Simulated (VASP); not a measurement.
# GW on AgBr: a test of the settings, part 2 of 3

Aim: test the GW correction to the gap of AgBr. The starting structure is a measured crystal structure from the Crystallography Open Database. Cell and atoms stay as given.

VASP 6.6.1.

Results so far: G0W0 (response cutoff 100 eV, 4×4×4 mesh) 1.75 eV; G0W0 (response cutoff 160 eV, 4×4×4 mesh) 1.83 eV.

The database entry behind the starting cell differs from later determinations by our own check (about 0.6 % short of the room-temperature cell), so it need not match the best structure at ambient conditions.

## (4) G0W0 (response cutoff 240 eV, 4×4×4 mesh)

Level of this step: G0W0 on LDA; plane waves and PAW (Ag_GW, Br_GW) (VASP).

It reads the orbitals and their derivatives (WAVECAR and WAVEDER) of a run with the empty bands, which follows a ground-state run; neither is shown.

The input, INCAR:

```
SYSTEM = AgBr
PREC = Accurate
ENCUT = 300
ISMEAR = 0
SIGMA = 0.01
LREAL = .FALSE.
GGA = CA
NBANDS = 400
ALGO = EVGW0
NELMGW = 1
ENCUTGW = 240
NOMEGA = 40
PRECFOCK = Fast
NBANDSGW = 20
LWAVE = .FALSE.
LCHARG = .FALSE.
```

The input, POSCAR:

```
AgBr
1.0
    0.0000000000      2.8701500000      2.8701500000
    2.8701500000      0.0000000000      2.8701500000
    2.8701500000      2.8701500000      0.0000000000
Ag Br
1 1
Direct
    0.0000000000      0.0000000000      0.0000000000
    0.5000000000      0.5000000000      0.5000000000
```

The input, KPOINTS:

```
Automatic mesh
0
Gamma
4 4 4
0 0 0
```

PAW data sets: Ag_GW and Br_GW (LDA family, release 64).

On the command line:

```bash
mpirun -np 4 vasp_std
```

Output:

```text
[banner, memory and clock lines left out]
running    4 mpi-ranks, on    1 nodes
[...]
|                                                                             |
|           W    W    AA    RRRRR   N    N  II  N    N   GGGG   !!!           |
|           W    W   A  A   R    R  NN   N  II  NN   N  G    G  !!!           |
|           W    W  A    A  R    R  N N  N  II  N N  N  G       !!!           |
|           W WW W  AAAAAA  RRRRR   N  N N  II  N  N N  G  GGG   !            |
|           WW  WW  A    A  R   R   N   NN  II  N   NN  G    G                |
|           W    W  A    A  R    R  N    N  II  N    N   GGGG   !!!           |
|                                                                             |
|     The default for ENCUTGWSOFT is different in this version of VASP.       |
|     please manually set ENCUTGWSOFT =240 in the INCAR file.                 |
|                                                                             |

 LDA part: xc-table for (Slater(with rela. corr.)+CA(PZ))
[...]
total number of BLAS operations       3265.95 Gflops
NQ=   4    0.2500    0.2500    0.0000,
|.........|.........|.........|.........|.........|.........|.........|.........
 performed       3640000 updates of chi_q(r,r)
 total number of BLAS operations       4702.21 Gflops
NQ=   5    0.5000    0.2500    0.0000,
|.........|.........|.........|.........|.........|.........|.........|.........
 performed       5050000 updates of chi_q(r,r)
 total number of BLAS operations       6498.55 Gflops
NQ=   6   -0.2500    0.2500    0.0000,
|.........|.........|.........|.........|.........|.........|.........|.........
 performed       6300000 updates of chi_q(r,r)
 total number of BLAS operations       8155.61 Gflops
NQ=   7    0.5000    0.5000    0.0000,
|.........|.........|.........|.........|.........|.........|.........|.........
 performed       7102000 updates of chi_q(r,r)
 total number of BLAS operations       9122.02 Gflops
NQ=   8   -0.2500    0.5000    0.2500,
|.........|.........|.........|.........|.........|.........|.........|.........
 performed       8160000 updates of chi_q(r,r)
 total number of BLAS operations      10449.85 Gflops
 resolving degeneracies of screened two electron integrals

 calculate QP shifts <psi_nk| G(iteration)W_0 |psi_nk>: iteration 1
 entering main loop
[key lines of the parts left out:]
E-fermi :   3.7376
```

It took 3.1 min on 4 MPI ranks of AMD EPYC 7R43, shared host; peak memory 1.3 GiB; 12 min of CPU time.

From OUTCAR (step 4):

```text
 QP shifts <psi_nk| G(iteration)W_0 |psi_nk>: iteration 1
 for sc-GW calculations column KS-energies equals QP-energies in previous step
 and V_xc(KS)=  KS-energies - (<T + V_ion + V_H > + <T+V_H+V_ion>^1  + <V_x>^1)
 k-point   1 :       0.0000    0.0000    0.0000
  band No.  KS-energies  QP-energies   sigma(KS)   V_xc(KS)     V^pw_x(r,r')   Z            occupation Imag(sigma)
    ...
      6       0.6755      -0.8541     -16.6479     -14.4693     -21.0436       0.7021       2.0000       0.1740
      7       1.6176       0.6770     -14.5059     -13.2339     -16.5190       0.7395       2.0000      -0.1988
      8       1.6176       0.6770     -14.5059     -13.2339     -16.5190       0.7395       2.0000      -0.1988
      9       1.6176       0.6770     -14.5059     -13.2339     -16.5190       0.7395       2.0000      -0.1988
     10       3.9264       4.2413      -9.9585     -10.3557      -5.7652       0.7928       0.0000      -0.2880
     11      13.3658      13.7161      -9.6999     -10.1528      -4.9232       0.7734       0.0000      -0.3066
     12      13.3658      13.7161      -9.6999     -10.1528      -4.9232       0.7734       0.0000      -0.3066
     13      13.3658      13.7161      -9.6999     -10.1528      -4.9232       0.7734       0.0000      -0.3066
    ...

[... 1 part as in an earlier step ...]

[... 2 further parts left out ...]
[key lines of the parts left out:]
E-fermi :   3.7376
```

G0W0 (response cutoff 240 eV, 4×4×4 mesh): the quasiparticle gap on this mesh is 1.877 eV, +1.499 eV from the LDA gap on the same points, with 400 bands.

## (5) GW0 with iterated eigenvalues (response cutoff 160 eV, 4×4×4 mesh)

It reads the orbitals and their derivatives (WAVECAR and WAVEDER) of a run with the empty bands, which follows a ground-state run; neither is shown.

INCAR, as its differences from that of step 4:

```diff
@@ -7,6 +7,6 @@
 GGA = CA
-NBANDS = 400
+NBANDS = 220
 ALGO = EVGW0
-NELMGW = 1
-ENCUTGW = 240
+NELMGW = 4
+ENCUTGW = 160
 NOMEGA = 40
```

POSCAR is that of step 4.

KPOINTS is that of step 4.

On the command line:

```bash
mpirun -np 4 vasp_std
```

Output:

```text
[banner, memory and clock lines left out]
running    4 mpi-ranks, on    1 nodes
[...]
[... a notice as in an earlier step ...]

 LDA part: xc-table for (Slater(with rela. corr.)+CA(PZ))
 , standard interpolation
 found WAVECAR, reading the header
 POSCAR, INCAR and KPOINTS ok, starting setup
[...]
reading WAVECAR
 the WAVECAR file was read successfully
 initial charge from wavefunction
 available memory per node:    184.01 GB, setting MAXMEM to    188421

 The Fermi energy was updated, please check that it is located mid-gap
 values below the HOMO (VB) or above the LUMO (CB) will cause erroneous energies
 E-fermi :   3.7376

 calculate exact exchange contribution
 the WAVEDER file was read successfully
 [... a notice as in an earlier step ...]

energies w=
    0.000    0.000    0.450    0.000    0.897    0.000    1.339    0.000
    1.774    0.000    2.201    0.000    2.617    0.000    3.025    0.000
    3.423    0.000    3.813    0.000    4.197    0.000    4.575    0.000
[...]
total number of BLAS operations        552.23 Gflops
NQ=   4    0.2500    0.2500    0.0000,
|.........|.........|.........|.........|.........|.........|.........|.........
 performed       1982000 updates of chi_q(r,r)
 total number of BLAS operations        768.44 Gflops
NQ=   5    0.5000    0.2500    0.0000,
|.........|.........|.........|.........|.........|.........|.........|.........
 performed       2753000 updates of chi_q(r,r)
 total number of BLAS operations       1056.24 Gflops
NQ=   6   -0.2500    0.2500    0.0000,
|.........|.........|.........|.........|.........|.........|.........|.........
 performed       3436000 updates of chi_q(r,r)
 total number of BLAS operations       1315.94 Gflops
NQ=   7    0.5000    0.5000    0.0000,
|.........|.........|.........|.........|.........|.........|.........|.........
 performed       3872000 updates of chi_q(r,r)
 total number of BLAS operations       1488.10 Gflops
NQ=   8   -0.2500    0.5000    0.2500,
|.........|.........|.........|.........|.........|.........|.........|.........
 performed       4449000 updates of chi_q(r,r)
 total number of BLAS operations       1687.97 Gflops
 resolving degeneracies of screened two electron integrals

 calculate QP shifts <psi_nk| G(iteration)W_0 |psi_nk>: iteration 4
 entering main loop
```

Elapsed: 5.1 min, on 4 MPI ranks; peak memory 0.75 GiB.

OUTCAR, selected parts (step 5):

```text
 QP shifts <psi_nk| G(iteration)W_0 |psi_nk>: iteration 2
 k-point   1 :       0.0000    0.0000    0.0000
  band No. old QP-enery  QP-energies   sigma(KS)   T+V_ion+V_H  V^pw_x(r,r')   Z            occupation Imag(sigma)
    ...
      6      -0.7130      -1.0602     -16.3525      15.1448     -21.0436       0.7019       2.0000       0.4295
      7       0.8160       0.6211     -14.2956      14.8515     -16.5190       0.7495       2.0000       0.1872
      8       0.8160       0.6211     -14.2956      14.8515     -16.5190       0.7495       2.0000       0.1872
      9       0.8160       0.6211     -14.2956      14.8515     -16.5190       0.7495       2.0000       0.1872
     10       4.3637       4.4076      -9.8635      14.2821      -5.7652       0.7994       0.0000      -0.0989
     11      13.7969      13.8698      -9.6281      23.5186      -4.9232       0.7791       0.0000      -0.2045
     12      13.7969      13.8698      -9.6281      23.5186      -4.9232       0.7791       0.0000      -0.2045
     13      13.7969      13.8698      -9.6281      23.5186      -4.9232       0.7791       0.0000      -0.2045
    ...

 QP shifts <psi_nk| G(iteration)W_0 |psi_nk>: iteration 3
 k-point   1 :       0.0000    0.0000    0.0000
  band No. old QP-enery  QP-energies   sigma(KS)   T+V_ion+V_H  V^pw_x(r,r')   Z            occupation Imag(sigma)
    ...
      6      -1.0602      -1.1478     -16.3300      15.1448     -21.0436       0.7008       2.0000       0.4349
      7       0.6211       0.5729     -14.2947      14.8515     -16.5190       0.7502       2.0000       0.1854
      8       0.6211       0.5729     -14.2947      14.8515     -16.5190       0.7502       2.0000       0.1854
      9       0.6211       0.5729     -14.2947      14.8515     -16.5190       0.7502       2.0000       0.1854
     10       4.4076       4.4104      -9.8709      14.2821      -5.7652       0.8005       0.0000      -0.0999
     11      13.8698      13.8801      -9.6356      23.5186      -4.9232       0.7794       0.0000      -0.2049
     12      13.8698      13.8801      -9.6356      23.5186      -4.9232       0.7794       0.0000      -0.2049
     13      13.8698      13.8801      -9.6356      23.5186      -4.9232       0.7794       0.0000      -0.2049
    ...

 QP shifts <psi_nk| G(iteration)W_0 |psi_nk>: iteration 4
 k-point   1 :       0.0000    0.0000    0.0000
  band No. old QP-enery  QP-energies   sigma(KS)   T+V_ion+V_H  V^pw_x(r,r')   Z            occupation Imag(sigma)
    ...
      6      -1.1478      -1.1699     -16.3242      15.1448     -21.0436       0.7005       2.0000       0.4364
      7       0.5729       0.5606     -14.2950      14.8515     -16.5190       0.7503       2.0000       0.1851
      8       0.5729       0.5606     -14.2950      14.8515     -16.5190       0.7503       2.0000       0.1851
      9       0.5729       0.5606     -14.2950      14.8515     -16.5190       0.7503       2.0000       0.1851
     10       4.4104       4.4097      -9.8725      14.2821      -5.7652       0.8007       0.0000      -0.0998
     11      13.8801      13.8812      -9.6371      23.5186      -4.9232       0.7796       0.0000      -0.2050
     12      13.8801      13.8812      -9.6371      23.5186      -4.9232       0.7796       0.0000      -0.2050
     13      13.8801      13.8812      -9.6371      23.5186      -4.9232       0.7796       0.0000      -0.2050
    ...

[... 3 parts as in an earlier step ...]

[... 1 further part left out ...]
[key lines of the parts left out:]
E-fermi :   3.7376
```

GW0 with iterated eigenvalues (response cutoff 160 eV, 4×4×4 mesh): the quasiparticle gap on this mesh is 2.146 eV, +1.768 eV from the LDA gap on the same points, with 220 bands.

## (6) G0W0 (response cutoff 100 eV, 5×5×5 mesh)

It reads the orbitals and their derivatives (WAVECAR and WAVEDER) of a run with the empty bands, which follows a ground-state run; neither is shown.

INCAR, as its differences from that of step 5:

```diff
@@ -7,6 +7,6 @@
 GGA = CA
-NBANDS = 220
+NBANDS = 108
 ALGO = EVGW0
-NELMGW = 4
-ENCUTGW = 160
+NELMGW = 1
+ENCUTGW = 100
 NOMEGA = 40
```

POSCAR is that of step 5.

The input, KPOINTS:

```
Automatic mesh
0
Gamma
5 5 5
0 0 0
```

On the command line:

```bash
mpirun -np 4 vasp_std
```

Output:

```text
[banner, memory and clock lines left out]
running    4 mpi-ranks, on    1 nodes
[...]
[... a notice as in an earlier step ...]

 LDA part: xc-table for (Slater(with rela. corr.)+CA(PZ))
 , standard interpolation
 found WAVECAR, reading the header
 POSCAR, INCAR and KPOINTS ok, starting setup
[...]
reading WAVECAR
 the WAVECAR file was read successfully
 initial charge from wavefunction
 available memory per node:    193.70 GB, setting MAXMEM to    198346

 The Fermi energy was updated, please check that it is located mid-gap
 values below the HOMO (VB) or above the LUMO (CB) will cause erroneous energies
 E-fermi :   3.6593

 calculate exact exchange contribution
 the WAVEDER file was read successfully
 [... a notice as in an earlier step ...]

energies w=
    0.000    0.000    0.383    0.000    0.764    0.000    1.140    0.000
    1.510    0.000    1.872    0.000    2.227    0.000    2.573    0.000
    2.913    0.000    3.244    0.000    3.571    0.000    3.892    0.000
[...]
total number of BLAS operations        239.31 Gflops
NQ=   6   -0.4000    0.2000    0.0000,
|.........|.........|.........|.........|.........|.........|.........|.........
 performed       3185000 updates of chi_q(r,r)
 total number of BLAS operations        306.88 Gflops
NQ=   7   -0.2000    0.2000    0.0000,
|.........|.........|.........|.........|.........|.........|.........|.........
 performed       3774000 updates of chi_q(r,r)
 total number of BLAS operations        355.03 Gflops
NQ=   8    0.4000    0.4000    0.0000,
|.........|.........|.........|.........|.........|.........|.........|.........
 performed       4234000 updates of chi_q(r,r)
 total number of BLAS operations        401.22 Gflops
NQ=   9   -0.4000    0.4000    0.0000,
|.........|.........|.........|.........|.........|.........|.........|.........
 performed       4823000 updates of chi_q(r,r)
 total number of BLAS operations        454.25 Gflops
NQ=  10   -0.4000    0.4000    0.2000,
|.........|.........|.........|.........|.........|.........|.........|.........
 performed       5542000 updates of chi_q(r,r)
 total number of BLAS operations        517.72 Gflops
 resolving degeneracies of screened two electron integrals

 calculate QP shifts <psi_nk| G(iteration)W_0 |psi_nk>: iteration 1
 entering main loop
```

The job ended after 92 s (4 MPI ranks; peak memory 0.62 GiB; 6.1 min of CPU time).

OUTCAR, selected parts (step 6):

```text
 QP shifts <psi_nk| G(iteration)W_0 |psi_nk>: iteration 1
 for sc-GW calculations column KS-energies equals QP-energies in previous step
 and V_xc(KS)=  KS-energies - (<T + V_ion + V_H > + <T+V_H+V_ion>^1  + <V_x>^1)
 k-point   1 :       0.0000    0.0000    0.0000
  band No.  KS-energies  QP-energies   sigma(KS)   V_xc(KS)     V^pw_x(r,r')   Z            occupation Imag(sigma)
    ...
      6       0.6746      -0.5396     -16.1973     -14.4703     -21.0340       0.7030       2.0000       0.3392
      7       1.6030       1.0500     -13.9776     -13.2338     -16.4528       0.7436       2.0000       0.2090
      8       1.6030       1.0500     -13.9776     -13.2338     -16.4528       0.7436       2.0000       0.2090
      9       1.6030       1.0500     -13.9776     -13.2338     -16.4528       0.7436       2.0000       0.2090
     10       3.9235       4.5219      -9.6071     -10.3568      -5.9185       0.7982       0.0000      -0.0434
     11      13.3619      13.9111      -9.4501     -10.1553      -4.9352       0.7788       0.0000      -0.1777
     12      13.3619      13.9111      -9.4501     -10.1553      -4.9352       0.7788       0.0000      -0.1777
     13      13.3619      13.9111      -9.4501     -10.1553      -4.9352       0.7788       0.0000      -0.1777
    ...

[... 1 part as in an earlier step ...]

[... 2 further parts left out ...]
[key lines of the parts left out:]
E-fermi :   3.6593
```

G0W0 (response cutoff 100 eV, 5×5×5 mesh): the quasiparticle gap on this mesh is 1.876 eV, +1.348 eV from the LDA gap on the same points, with 108 bands.

## A fault in the set-up: too few frequencies

The main run discussed here is from an earlier part, so its input isn't shown above.

The log of the run of G0W0 on LDA for AgBr with 108 bands and a gap of 1.755 eV flags a fault:

```text
 -----------------------------------------------------------------------------
|                                                                             |
|           W    W    AA    RRRRR   N    N  II  N    N   GGGG   !!!           |
|           W    W   A  A   R    R  NN   N  II  NN   N  G    G  !!!           |
|           W    W  A    A  R    R  N N  N  II  N N  N  G       !!!           |
|           W WW W  AAAAAA  RRRRR   N  N N  II  N  N N  G  GGG   !            |
|           WW  WW  A    A  R   R   N   NN  II  N   NN  G    G                |
|           W    W  A    A  R    R  N    N  II  N    N   GGGG   !!!           |
|                                                                             |
|     Automatic setting of frequency mesh for GW failed. Frequency mesh       |
|     properly not suitable for determining QP energies. Consider             |
|     increasing number of kpoints.                                           |
|                                                                             |
 -----------------------------------------------------------------------------
```

NOMEGA = 40 has to cover frequencies up to 247 eV, and near 10 eV its points are 0.60 eV apart. Its first step, 0.45 eV, is too large beside a starting gap of 0.38 eV. The warning suggests more k points, but the grid itself can be refined on the same mesh. Unless CSHIFT is set, fewer frequencies also mean a wider broadening of the response, and a wide broadening shifts the quasiparticle levels.

The cure is more frequencies, with the end of the grid's dense part (OMEGAMAX) set by hand. CSHIFT is fixed as well, or the broadening would change with every grid. After a fresh ground state and empty bands, the GW step runs with these changes:

```diff
-NOMEGA = 40
+NOMEGA = 384
+MAXMEM = 1400
+OMEGAMAX = 30
+CSHIFT = 0.2
```

MAXMEM only caps each rank's memory. Started by `mpirun -np 6 vasp_std`, it gives these band edges in OUTCAR:

```text
 k-point   3 :       0.5000    0.0000    0.0000
  band No.  KS-energies  QP-energies   sigma(KS)   V_xc(KS)     V^pw_x(r,r')   Z            occupation Imag(sigma)
    ...
      9       3.5489       2.8430     -15.7020     -14.7678     -18.8242       0.7556       2.0000       0.0453
    ...
 k-point   1 :       0.0000    0.0000    0.0000
  band No.  KS-energies  QP-energies   sigma(KS)   V_xc(KS)     V^pw_x(r,r')   Z            occupation Imag(sigma)
    ...
     10       3.9264       4.5709      -9.5445     -10.3557      -5.7652       0.7945       0.0000      -0.0344
```

The series that tests it:

| run | NOMEGA | OMEGAMAX (eV) | CSHIFT (eV) | spacing near 10 eV (eV) | grid warning | gap (eV) | wall time |
| --- | --- | --- | --- | --- | --- | --- | --- |
| first run | 40 | default | default | 0.60 | yes | 1.755 | 33 s |
| the same again | 40 | default | default | 0.60 | yes | 1.755 | 23 s |
| test | 192 | 30 | 0.4 | 0.13 | no | 1.751 | 25 s |
| test | 192 | 30 | 0.2 | 0.13 | no | 1.734 | 26 s |
| rerun | 384 | 30 | 0.2 | 0.15 | no | 1.728 | 30 s |

Doubling the grid from 192 to 384 points moves the gap by 6 meV, and the warning is gone. By the logs the larger grid is no finer near 10 eV, so it doesn't test the spacing there. Halving the broadening from 0.4 to 0.2 eV moves it by 17 meV. Apart from that spacing, the frequency integration is now good to about 0.02 eV. The first run was on 4 MPI ranks of AMD EPYC 7R43 (Zen 3), shared host. The new runs used another build of VASP 6.6.1, on 6 MPI ranks of AMD EPYC (Zen 5) in a virtual machine, shared host.

Each of these GW runs was repeated in this way:

| run | first gap (eV) | rerun (eV) | change (eV) | direct gap (eV) | NOMEGA | last doubling (eV) | wall time, on various hosts |
| --- | --- | --- | --- | --- | --- | --- | --- |
| G0W0 on LDA, 108 bands, ENCUTGW 100 eV, 4×4×4 mesh | 1.755 | 1.728 | -0.027 | 3.479 → 3.442 | 40 → 384 | -0.006 | 33 s (4 ranks) → 30 s (6 ranks) |
| G0W0 on LDA, 220 bands, ENCUTGW 160 eV, 4×4×4 mesh | 1.827 | 1.815 | -0.012 | 3.548 → 3.500 | 40 → 384 | -0.007 | 78 s (4 ranks) → 87 s (5 ranks) |
| evGW0 on LDA, 220 bands, ENCUTGW 160 eV, 4×4×4 mesh (step 5) | 2.146 | 2.127 | -0.019 | 3.849 → 3.795 | 40 → 384 | -0.005 | 5.1 min (4 ranks) → 6.7 min (5 ranks) |
| G0W0 on LDA, 400 bands, ENCUTGW 240 eV, 4×4×4 mesh (step 4) | 1.877 | 1.859 | -0.018 | 3.564 → 3.549 | 40 → 384 | -0.004 | 3.1 min (4 ranks) → 3.4 min (16 ranks) |
| G0W0 on LDA, 108 bands, ENCUTGW 100 eV, 5×5×5 mesh (step 6) | 1.876 | 1.882 | +0.006 | 3.472 → 3.458 | 40 → 384 | -0.008 | 92 s (4 ranks) → 80 s (6 ranks) |

The gaps move by -0.03 to +0.01 eV, and the reruns' values replace the first ones. The error isn't the same in every run: differences between these gaps change by up to 0.03 eV, so comparisons between the runs should be read from the reruns too. Any other number above that rests on the quasiparticle levels is still that of the coarse grid. Convergence in the bands, the response cutoff and the k mesh is a separate matter, which this test doesn't settle.

(Continued in part 3 of 3.)

[Lines on the potential files, build, host, timing and source positions are cut from VASP's logs without a mark.]

[Logs are printed without paths, hosts, clocks, repeated set-up lines and the standing remarks that a program may print on its own settings, such as how far it seeks lower states.]

[Hosts, paths, dates, database ids (printed as entryN), source tags and the programs' standing remarks are cut or masked in the printed files.]
